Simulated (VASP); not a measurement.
PmS: single point with PBE

The system is PmS.

```
CELL_PARAMETERS angstrom
0.00000 2.82500 2.82500
2.82500 0.00000 2.82500
2.82500 2.82500 0.00000
ATOMIC_POSITIONS crystal
Pm 0.00000 0.00000 0.00000
S 0.50000 0.50000 0.50000
```

```yaml
Program: VASP 6.6.1
Task: single point
Functional: PBE
Potentials_or_basis: VASP PAW PBE potentials, release 64 (Pm, S)
Cutoff: 600 eV
k_mesh: 1 × 1 × 1
Occupations: fermi-dirac, width 0.1 eV
Spin: no spin polarisation
```

```json
{"Pressure": "26.7 GPa"}
```

Levels at points of the mesh, in eV from the Fermi level:
```csv
k point,band 6,band 7,band 8,band 9,band 10,band 11,band 12,band 13
"(0.00, 0.00, 0.00)",-3.24,-3.24,-3.24,-0.02,0.02,0.02,0.02,0.14
```

It took 9.5 s on 1 thread of Intel(R) Xeon(R) Platinum 8559C (Emerald Rapids) (shared host), peak memory 0.17 GiB.

Caveat: the k points lie up to 1.93 Å⁻¹ apart; spin-orbit coupling is left out, which moves the levels of the heavy elements; without U or exact exchange the f levels are misplaced, which can close gaps and shift moments and volumes. With open d or f shells a metallic result of PBE can be an artefact of self-interaction; +U or a hybrid may open a gap.

A second look at the settings:

There is a warning in the output of the VASP run above:

```
Your highest band is occupied at some k-points! Unless you are
performing a calculation for an insulator or semiconductor, without
unoccupied bands, you have included TOO FEW BANDS!! Please increase
the parameter NBANDS in file INCAR to ensure that the highest band
is unoccupied at all k-points. It is always recommended to include
a few unoccupied bands to accelerate the convergence of
molecular-dynamics runs (even for insulators or semiconductors),
since the presence of unoccupied bands improves wavefunction
prediction and helps to suppress 'band-crossings'.
```

With 18 bands the highest one wasn't always empty. A run without an empty band can't tell whether further states should be occupied, and if they should, its results are off.

So the calculation was run again with this line in the INCAR, and nothing else changed:

```
NBANDS = 26
```

The warning no longer appears.

|  | first run | second run |
| --- | --- | --- |
| pressure (GPa) | 26.66 | 28.09 |

With the change the pressure rises by 1.43 GPa. As far as this setting goes, the second run's values are the better ones. The other settings and the input cell are as before, and weren't tested.

Both runs used VASP 6.6.1, the later one in a build with local bug fixes that don't change this comparison. The second took 11 s on one core of an Intel Xeon 6975P-C, on a shared host.

Launch command:

```sh
cat potpaw_PBE.64/Pm/POTCAR potpaw_PBE.64/S/POTCAR > POTCAR
mpirun -np 1 vasp_gam > vasp.out
```
